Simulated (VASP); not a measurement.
Wanted: the native input for a VASP 6.6.1 run.

```
Task                            : G0W0 quasiparticle levels
Functional                      : PBE
Potentials or basis             : VASP PAW PBE potentials, release 64 (Sr_sv_GW, Ti_sv_GW, O_GW)
Cutoff                          : 500 eV
k mesh                          : 2 × 2 × 2
Occupations                     : gaussian, width 0.01 eV
Spin                            : no spin polarisation
Dipole correction               : no
GW scheme                       : G0W0
GW iterations                   : 1
Cutoff of the response function : 113.3
Frequency points                : 48
Empty bands                     : 280
Further INCAR settings          : ALGO = EVGW0; EDIFF = 1e-08; NBANDS = 300
```

SrTiO3:

```
Sr Ti O
1.0
     3.90500    0.00000    0.00000
     0.00000    3.90500    0.00000
     0.00000    0.00000    3.90500
Sr Ti O
1 1 3
Direct
  0.00000 0.00000 0.00000
  0.50000 0.50000 0.50000
  0.50000 0.50000 0.00000
  0.50000 0.00000 0.50000
  0.00000 0.50000 0.50000
```

These files were run (other wordings do the same):

POSCAR

```
SrTiO3
1.0
    3.9050000000      0.0000000000      0.0000000000
    0.0000000000      3.9050000000      0.0000000000
    0.0000000000      0.0000000000      3.9050000000
Sr Ti O
1 1 3
Direct
    0.0000000000      0.0000000000      0.0000000000
    0.5000000000      0.5000000000      0.5000000000
    0.5000000000      0.5000000000      0.0000000000
    0.5000000000      0.0000000000      0.5000000000
    0.0000000000      0.5000000000      0.5000000000
```

INCAR.step1

```
SYSTEM = SrTiO3
ALGO = Normal
EDIFF = 1E-8
ENCUT = 500
GGA = PE
ISMEAR = 0
LASPH = .True.
LCHARG = .False.
LREAL = .False.
LWAVE = .True.
NELM = 80
PREC = Accurate
SIGMA = 0.01
```

INCAR.step2

```
SYSTEM = SrTiO3
ALGO = Exact
EDIFF = 1E-8
ENCUT = 500
GGA = PE
ISMEAR = 0
ISTART = 1
LASPH = .True.
LCHARG = .False.
LOPTICS = .True.
LREAL = .False.
LWAVE = .True.
NBANDS = 300
NELM = 1
PREC = Accurate
SIGMA = 0.01
```

INCAR.step3

```
SYSTEM = SrTiO3
ALGO = EVGW0
EDIFF = 1E-8
ENCUT = 500
ENCUTGW = 113.3
GGA = PE
ISMEAR = 0
ISTART = 1
LASPH = .True.
LCHARG = .False.
LREAL = .False.
LWAVE = .False.
NBANDS = 300
NBANDSGW = 28
NELMGW = 1
NOMEGA = 48
PREC = Accurate
PRECFOCK = Fast
SIGMA = 0.01
```

KPOINTS

```
k-points
0
Gamma
  2 2 2
  0 0 0
```

Potentials or basis: VASP PAW PBE potentials, release 64 (Sr_sv_GW, Ti_sv_GW, O_GW).

Launch:

```sh
$ cat potpaw_PBE.64/Sr_sv_GW/POTCAR potpaw_PBE.64/Ti_sv_GW/POTCAR potpaw_PBE.64/O_GW/POTCAR > POTCAR
$ cp INCAR.step1 INCAR
$ mpirun -np 1 vasp_std > vasp.out
$ cp INCAR.step2 INCAR
$ mpirun -np 1 vasp_std > vasp.out
$ cp INCAR.step3 INCAR
$ mpirun -np 1 vasp_std > vasp.out
```

It gave:

```json
{"Band gap on the k mesh, mean-field level": "1.49 eV, indirect (least direct gap 1.85 eV)", "Quasiparticle gap": "2.95 eV", "Least direct quasiparticle gap": "3.38 eV"}
```

Caveat: the k points lie up to 0.80 Å⁻¹ apart; screening cutoff and mesh are small and nothing is extrapolated, so the quasiparticle values aren't converged.

Run time: 4 min on 1 thread of Intel Xeon 8259CL, with other jobs on the host, peak memory 0.46 GiB.

Follow-up:

The output of the VASP run above holds a warning:

```
Automatic setting of frequency mesh for GW failed. Frequency mesh
properly not suitable for determining QP energies. Consider
increasing number of kpoints.
```

The frequency grid, with NOMEGA = 48 and OMEGAMAX left to VASP, is too coarse for a Kohn–Sham gap of 1.49 eV. The warning speaks of k-points, but it appears when OMEGAMAX/NOMEGA is more than about half the Kohn–Sham gap, and a denser frequency grid ends it on the same k mesh.

The run was repeated with these lines in the INCAR, all else as before:

```
NOMEGA = 96
OMEGAMAX = 30
```

The warning no longer appears. A third run, with NOMEGA = 192, tests whether that is enough.

|  | first run | second run | third run |
| --- | --- | --- | --- |
| quasiparticle gap (eV) | 2.95 | 2.72 | 2.66 |
| least direct quasiparticle gap (eV) | 3.38 | 3.15 | 3.09 |

The coarse grid made the gap 0.23 eV wider than the second run's. Refining further moves it by only 0.06 eV, so about 2.66 eV is the value to keep from these settings. The k mesh, the bands and the response cutoff are unchanged, so this says nothing about their convergence.

All runs used VASP 6.6.1, the later ones in a build with local bug fixes that don't change this comparison. The second took 162 s on one core of an Intel Xeon Platinum 8375C, on a shared host.
